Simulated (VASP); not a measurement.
# MgZnO4 (P4/mmm) in VASP: notebook, part 2 of 2

VASP 6.6.1. Earlier steps stand in the parts before.

## 3. Single point, PBE

This run uses another cell than the first one, of 9.67 Å³/atom.

INCAR reads:

```
PREC = Accurate
ENCUT = 750
EDIFF = 1E-6
ISMEAR = 0
SIGMA = 0.1
LREAL = False
LASPH = True
NELM = 120
ALGO = Normal
ISIF = 2
LWAVE = False
LCHARG = True
GGA = PE
LELF = True
LVHAR = True
NBANDS = 32
GGA_COMPAT = False
```

KPOINTS reads:

```
Automatic mesh
0
Gamma
  6 6 4
```

POSCAR reads:

```
MgZnO4
1.0
    3.2515632500      0.0000000000      0.0000000000
    0.0000000000      3.2515632500      0.0000000000
    0.0000000000      0.0000000000      5.4857268000
Mg Zn O
1 1 4
Direct
    0.0000000000      0.0000000000      0.0000000000
    0.5000000000      0.5000000000      0.5000000000
    0.0000000000      0.0000000000      0.6013339800
    0.5000000000      0.5000000000      0.1024750000
    0.5000000000      0.5000000000      0.8975250000
    0.0000000000      0.0000000000      0.3986660200
```

Potentials or basis: VASP PAW PBE potentials, release 64 (Mg_sv, Zn, O).

Started as:

```console
> cat potpaw_PBE.64/Mg_sv/POTCAR potpaw_PBE.64/Zn/POTCAR potpaw_PBE.64/O/POTCAR > POTCAR
> mpirun -np 1 vasp_std > vasp.out
```

OUTCAR:

```text
PREC = Accurate
   ENCUT = 750
   EDIFF = 1E-6
   ISMEAR = 0
   LREAL = False
   LASPH = True
   NELM = 120
   ISIF = 2
   GGA = PE

 ion  position               nearest neighbor table
   1  0.000  0.000  0.000-
   2  0.500  0.500  0.500-   4 2.18   5 2.18   3 2.37   6 2.37   3 2.37   6 2.37   3 2.37   6 2.37
                             3 2.37   6 2.37
   3  0.000  0.000  0.601-   6 1.11   2 2.37   2 2.37   2 2.37   2 2.37
   4  0.500  0.500  0.102-   5 1.12   2 2.18
   5  0.500  0.500  0.898-   4 1.12   2 2.18
   6  0.000  0.000  0.399-   3 1.11   2 2.37   2 2.37   2 2.37   2 2.37

  LATTYP: Found a simple tetragonal cell.
 ALAT       =     3.2515632500
 C/A-ratio  =     1.6871044412

  Lattice vectors:

 A1 = (   3.2515632500,   0.0000000000,   0.0000000000)
 A2 = (   0.0000000000,   3.2515632500,   0.0000000000)
 A3 = (   0.0000000000,   0.0000000000,   5.4857268000)

Analysis of symmetry for initial positions (statically):
=====================================================================
 Subroutine PRICEL returns:
 Original cell was already a primitive cell.

 Routine SETGRP: Setting up the symmetry group for a
 simple tetragonal supercell.

 Subroutine GETGRP returns: Found 16 space group operations
 (whereof 16 operations were pure point group operations)
 out of a pool of 16 trial point group operations.

The static configuration has the point symmetry D_4h.

Analysis of symmetry for dynamics (positions and initial velocities):
=====================================================================
 Subroutine PRICEL returns:
 Original cell was already a primitive cell.

 Routine SETGRP: Setting up the symmetry group for a
 simple tetragonal supercell.

 Subroutine GETGRP returns: Found 16 space group operations
 (whereof 16 operations were pure point group operations)
[... 124 lines left out ...]
   EFERMI =   0.00;   METHOD = LEGACY
   ISMEAR =     0;   SIGMA  =   0.10  broadening in eV -4-tet -1-fermi 0-gaus
   EFERMI_NEDOS =   21; number of points for ismear=-14 and -15
   IALGO  =     38    algorithm
   IMIX   =      4    mixing-type and parameters
     AMIX     =   0.40;   BMIX     =  1.00
     AMIX_MAG =   1.60;   BMIX_MAG =  1.00
  volume/ion in A,a.u.               =       9.67        65.23
  Fermi-wavevector in a.u.,A,eV,Ry     =   1.515379  2.863651 31.244056  2.296373
  Thomas-Fermi vector in A             =   2.624911
   LORBIT       =      0    0 simple, 1 ext, 2 COOP (PROOUT), +10 PAW based schemes
   GGA     = PE    functional components
   LHFCALC =     F    Hartree Fock is set to
   AEXX    =    0.0000 exact exchange contribution
   IVDW    =     0    specifies the selected vdW correction
   LEPSILON=     F    determine dielectric tensor
   LRPA    =     F    only Hartree local field effects (RPA)
 non-spin polarized calculation
 Gauss-broadening in eV      SIGMA  =   0.10
  energy-cutoff  :      750.00
  volume of cell :       58.00
 maximum number of plane-waves:      2728
 NGX is ok and might be reduce to    30
   NGX = 15   NGY = 15   NGZ = 25

 number of electron      46.0000016 magnetization

 Free energy of the ion-electron system (eV)
  ---------------------------------------------------
  ext. energy  EPLUGINS =         0.00000000
  ---------------------------------------------------
  free energy    TOTEN  =       -17.09197112 eV

  energy without entropy =      -17.07975009  energy(sigma->0) =      -17.08586061

 E-fermi :   5.7564     XC(G=0): -11.1935

 val. band max:        5.7509663239   @ k =   0.1667   0.0000   0.2500
 cond. band min:       5.7981492843   @ k =   0.5000   0.3333   0.0000
 fundamental gap:      0.0471829604
 Fermi energy:         5.7564389621

 k-point     1 :       0.0000    0.0000    0.0000
  band No.  band energies     occupation
      1     -72.6105      2.00000
      2     -39.4014      2.00000
      3     -39.4014      2.00000
      4     -39.2961      2.00000
      5     -24.7560      2.00000
      6     -24.5778      2.00000
[... 829 lines left out ...]
     31      15.7280      0.00000
     32      16.6024      0.00000

 [... further k-points ...]
[... 5 lines left out ...]
  --------------------------------------------------------------------------------------
  -------------------------------------------------------------------------------------
  Total        1.2500818      1.2500818     67.1197772      0.0000000      0.0000000     -0.0000000
  in kB       34.5326926     34.5326926   1854.1399037      0.0000000      0.0000000     -0.0000000
  external PRESSURE =     641.0684296 kB  Pullay stress =       0.0000000 kB

 VOLUME and BASIS-vectors are now :
 -----------------------------------------------------------------------------
  energy-cutoff  :      750.00
  volume of cell :       58.00
      direct lattice vectors                 reciprocal lattice vectors
     3.251563250  0.000000000  0.000000000     0.307544379  0.000000000  0.000000000
     0.000000000  3.251563250  0.000000000     0.000000000  0.307544379  0.000000000
     0.000000000  0.000000000  5.485726800     0.000000000  0.000000000  0.182291251

 POSITION                                       TOTAL-FORCE (eV/Angst)
 -----------------------------------------------------------------------------------
      0.00000      0.00000      0.00000        -0.000000     -0.000000      0.000000
      1.62578      1.62578      2.74286        -0.000000     -0.000000      0.000000
      0.00000      0.00000      3.29875        -0.000000      0.000000     30.499269
      1.62578      1.62578      0.56215        -0.000000      0.000000     29.130206
      1.62578      1.62578      4.92358        -0.000000     -0.000000    -29.130206
      0.00000      0.00000      2.18697         0.000000      0.000000    -30.499269
 -----------------------------------------------------------------------------------
    total drift:                                0.000000      0.000000     -0.000000

  FREE ENERGIE OF THE ION-ELECTRON SYSTEM (eV)
  ---------------------------------------------------
  free  energy   TOTEN  =       -17.0919711182 eV

  energy  without entropy=      -17.0797500921  energy(sigma->0) =      -17.08586061
```

OSZICAR:

```text
N       E                     dE             d eps       ncg     rms          rms(c)
DAV:   1     0.597435609378E+03    0.59744E+03   -0.30943E+04  1944   0.238E+03
DAV:   2     0.372904601073E+02   -0.56015E+03   -0.52444E+03  2008   0.588E+02
DAV:   3    -0.210948019749E+02   -0.58385E+02   -0.56757E+02  2368   0.180E+02
DAV:   4    -0.230515023065E+02   -0.19567E+01   -0.19478E+01  2424   0.307E+01
DAV:   5    -0.230896638997E+02   -0.38162E-01   -0.38145E-01  2336   0.401E+00    0.168E+01
DAV:   6    -0.174127496400E+02    0.56769E+01   -0.17492E+01  2800   0.390E+01    0.711E+00
DAV:   7    -0.171854057476E+02    0.22734E+00   -0.14923E+00  2408   0.126E+01    0.359E+00
DAV:   8    -0.171035911446E+02    0.81815E-01   -0.41168E-01  2312   0.415E+00    0.113E+00
DAV:   9    -0.170932911263E+02    0.10300E-01   -0.94388E-02  2568   0.203E+00    0.403E-01
DAV:  10    -0.170921450799E+02    0.11460E-02   -0.96187E-03  2552   0.834E-01    0.202E-01
DAV:  11    -0.170919506116E+02    0.19447E-03   -0.25656E-03  2480   0.395E-01    0.420E-02
DAV:  12    -0.170919592575E+02   -0.86459E-05   -0.30138E-04  2368   0.111E-01    0.235E-02
DAV:  13    -0.170919701318E+02   -0.10874E-04   -0.33536E-05  2128   0.374E-02    0.633E-03
DAV:  14    -0.170919711182E+02   -0.98642E-06   -0.31013E-06  2192   0.123E-02
   1 F= -.17091971E+02 E0= -.17085861E+02  d E =-.122210E-01
```

stdout:

```text
POSCAR found type information on POSCAR MgZnO
 POSCAR found :  3 types and       6 ions
 scaLAPACK will be used
 LDA part: xc-table for (Slater+PW92), standard interpolation
 POSCAR, INCAR and KPOINTS ok, starting setup
 FFT: planning ... GRIDC
 FFT: planning ... GRID_SOFT
 FFT: planning ... GRID
 WAVECAR not read
 entering main loop
```

Wall time 40 s (1 thread of Intel Xeon 6975P-C (Granite Rapids), shared host); peak memory 0.25 GiB.

Results:

```
Free energy            : -17.0920 eV
Pressure               : 64.1 GPa
Largest force          : 30.499 eV/Å
Band gap on the k mesh : zero (bands 23 and 24 overlap by 0.81 eV)
```

Forces on the atoms (eV/Å):
```
Mg    0.000   0.000   0.000
Zn    0.000   0.000   0.000
O     0.000   0.000  30.499
O     0.000   0.000  29.130
O     0.000   0.000 -29.130
O     0.000   0.000 -30.499
```

Caveat: the standard files for N, O and F lose accuracy on very short bonds; the cell stands under pressure; forces of over 1 eV/Å act on the atoms, so gaps and moduli don't describe the material at rest.

## 4. Single point, PBE

INCAR reads:

```
SYSTEM = MgZnO4
  ALGO = Normal
  EDIFF = 1E-6
  ENCUT = 750
  GGA = PE
  GGA_COMPAT = .False.
  ISIF = 2
  ISMEAR = 0
  LASPH = .True.
  LCHARG = .False.
  LREAL = .False.
  LWAVE = .False.
  NBANDS = 32
  NELM = 120
  PREC = Accurate
  SIGMA = 0.02
```

KPOINTS reads:

```
k-points
0
Gamma
  10 10 4
  0 0 0
```

POSCAR reads:

```
MgZnO4
1.0
    2.8917536723      0.0000000000      0.0000000000
    0.0000000000      2.8917536723      0.0000000000
    0.0000000000      0.0000000000      9.1151476584
Mg Zn O
1 1 4
Direct
    0.0000000000      0.0000000000      0.0000000000
    0.5000000000      0.5000000000      0.5000000000
    0.0000000000      0.0000000000      0.5881128035
    0.5000000000      0.5000000000      0.0856131686
    0.5000000000      0.5000000000      0.9143868314
    0.0000000000      0.0000000000      0.4118871965
```

Started as:

```console
> cat potpaw_PBE.64/Mg_sv/POTCAR potpaw_PBE.64/Zn/POTCAR potpaw_PBE.64/O/POTCAR > POTCAR
> mpirun -np 1 vasp_std > vasp.out
```

It took 3.8 min on 1 thread of Intel Xeon Platinum 8488C (Sapphire Rapids), shared host; peak memory 0.4 GiB.

The run converged. Its results:

```yaml
Free_energy: -27.2743 eV
Pressure: 0.4 GPa
Largest_force: 0.130 eV/Å
Band_gap_on_the_k_mesh: 0.89 eV (least direct gap 1.15 eV)
```

Forces on the atoms (eV/Å):
```
Mg   0.000  0.000  0.000
Zn   0.000  0.000  0.000
O    0.000  0.000  0.129
O    0.000  0.000  0.130
O    0.000  0.000 -0.130
O    0.000  0.000 -0.129
```

Stress tensor (GPa, compression positive):
```
0.33 0.00 0.00
0.00 0.33 0.00
0.00 0.00 0.49
```

Levels at points of the mesh, in eV from the valence-band top:
| k point | band 21 | band 22 | band 23 | band 24 | band 25 | band 26 |
| --- | --- | --- | --- | --- | --- | --- |
| (0.00, 0.00, 0.00) | -0.30 | -0.23 | -0.23 | 0.96 | 1.41 | 3.26 |
| (0.50, 0.00, 0.00) | -1.80 | -0.49 | 0.00 | 2.43 | 3.32 | 6.96 |
| (0.50, 0.50, 0.00) | -1.87 | -1.07 | -1.07 | 2.65 | 3.01 | 3.59 |
| (0.00, 0.00, 0.50) | -0.27 | -0.27 | -0.27 | 0.89 | 1.85 | 2.86 |
| (0.50, 0.00, 0.50) | -1.80 | -0.49 | 0.00 | 2.39 | 3.30 | 6.99 |
| (0.50, 0.50, 0.50) | -1.86 | -1.08 | -1.08 | 2.64 | 2.89 | 3.76 |

## 5. Single point, PBE

This run uses another cell than the first one, of 12.22 Å³/atom.

INCAR reads:

```
SYSTEM = MgZnO4
ALGO = Normal
EDIFF = 1E-6
ENCUT = 750
GGA = PE
GGA_COMPAT = .FALSE.
ISIF = 2
ISMEAR = 0
LASPH = .TRUE.
LCHARG = .FALSE.
LREAL = .FALSE.
LWAVE = .FALSE.
NBANDS = 32
NELM = 120
PREC = Accurate
SIGMA = 0.1
```

KPOINTS reads:

```
k-points
0
G
  6 6 4
  0 0 0
```

POSCAR reads:

```
MgZnO4
1.0
    2.8928295334      0.0000000000      0.0000000000
    0.0000000000      2.8928295334      0.0000000000
    0.0000000000      0.0000000000      8.7636464211
Mg Zn O
1 1 4
Direct
    0.0000000000      0.0000000000      0.0000000000
    0.5000000000      0.5000000000      0.5000000000
    0.0000000000      0.0000000000      0.5916349130
    0.5000000000      0.5000000000      0.0889737493
    0.5000000000      0.5000000000      0.9110262507
    0.0000000000      0.0000000000      0.4083650870
```

Started as:

```console
> cat potpaw_PBE.64/Mg_sv/POTCAR potpaw_PBE.64/Zn/POTCAR potpaw_PBE.64/O/POTCAR > POTCAR
> mpirun -np 1 vasp_std > vasp.out
```

Wall time 95 s (1 thread of AMD EPYC 7R13 (Zen 3), shared host); peak memory 0.27 GiB.

Results (log left out):

| Quantity | Value |
| --- | --- |
| Free energy | -27.2697 eV |
| Pressure | 0.5 GPa |
| Largest force | 0.150 eV/Å |
| Band gap on the k mesh | 0.87 eV (least direct gap 1.13 eV) |

Forces in eV/Å, atoms in the order of the input:
```
Mg   0.000  0.000  0.000
Zn   0.000  0.000  0.000
O    0.000  0.000  0.132
O    0.000  0.000  0.150
O    0.000  0.000 -0.150
O    0.000  0.000 -0.132
```

Stress tensor (GPa, compression positive):
```
0.30 0.00 0.00
0.00 0.30 0.00
0.00 0.00 0.80
```

Levels at points of the mesh, in eV from the valence-band top:
```
           k point  band 19  band 20  band 21  band 22  band 23  band 24  band 25  band 26  band 27  band 28
(0.00, 0.00, 0.00)    -3.52    -0.32    -0.32    -0.21    -0.21     0.98     1.38     3.36     4.23     6.71
(0.50, 0.00, 0.00)    -3.02    -2.35    -1.79    -0.49     0.00     2.45     3.34     6.96     7.22     8.62
(0.50, 0.50, 0.00)    -4.39    -1.88    -1.88    -1.05    -1.05     2.64     3.02     3.57     6.97     8.44
(0.00, 0.00, 0.50)    -3.52    -0.27    -0.27    -0.26    -0.26     0.87     1.88     2.98     4.41     6.62
(0.50, 0.00, 0.50)    -2.96    -2.29    -1.79    -0.49     0.00     2.39     3.31     6.99     7.26     8.54
(0.50, 0.50, 0.50)    -4.39    -1.85    -1.85    -1.08    -1.08     2.62     2.83     3.85     7.06     8.29
```

## 6. Summary

```csv
cell,k mesh,cutoff (eV),smearing,mended,gap on the mesh (eV),pressure (GPa),largest force (eV/Å)
"a = 2.892, b = 2.892, c = 9.115 Å, 6 atoms, atomic positions A",10 × 10 × 4,600,gaussian 0.02 eV,-,0.88,0.4,0.13
"a = 3.252, b = 3.252, c = 5.486 Å, 6 atoms, atomic positions B",6 × 6 × 4,750,gaussian 0.1 eV,yes,none,64.1,30.50
"a = 2.892, b = 2.892, c = 9.115 Å, 6 atoms, atomic positions A",10 × 10 × 4,750,gaussian 0.02 eV,yes,0.89,0.4,0.13
"a = 2.893, b = 2.893, c = 8.764 Å, 6 atoms, atomic positions C",6 × 6 × 4,750,gaussian 0.1 eV,yes,0.87,0.5,0.15
```

Alike in all rows: task single point; level PBE; potentials or basis VASP PAW PBE potentials, release 64 (Mg_sv, Zn, O); no spin polarisation.

Caveats: the cutoff is under 1.25 times the usual one of these potentials, so pressure, stress and relaxed cells hold a basis-set (Pulay) error (at least some runs); the standard files for N, O and F lose accuracy on very short bonds (at least some runs); the cell stands under pressure (at least some runs); forces of over 1 eV/Å act on the atoms, so gaps and moduli don't describe the material at rest (at least some runs).

Absolute energies hang on the potentials; compare differences alone.

The «fundamental gap» in VASP's log is the distance between the sampled levels on either side of the Fermi energy, which even a metal has on a finite mesh.

A second look at the settings:

There is a fault in the input of one of the VASP runs behind these results (MgZnO4, PBE, 10×10×4 mesh, Mg_sv; its input isn't in this part, but step 6 uses its results). ENCUT = 600 eV leaves little margin over the default cutoff (ENMAX) of the Mg_sv potential. An incomplete basis shows most in the stress, where it acts as a false pressure (Pulay stress), and so also in a relaxed cell. The usual choice for stresses is about 1.3 times the largest ENMAX.

The run was repeated with this line in the INCAR, all else as before:

```
ENCUT = 650
```

|  | first run | second run |
| --- | --- | --- |
| pressure (GPa) | 0.41 | 0.28 |
| gap on the k mesh (eV) | 0.88 | 0.88 |
| largest force on an atom, counting any that are held fixed (eV/Å) | 0.132 | 0.126 |

Here the changes are small in absolute terms, which could only be known by checking.

Both runs used VASP 6.6.1, the later one in a build with local bug fixes that don't change this comparison. The second took 139 s on one core of an Intel Xeon 6975P-C, on a shared host.
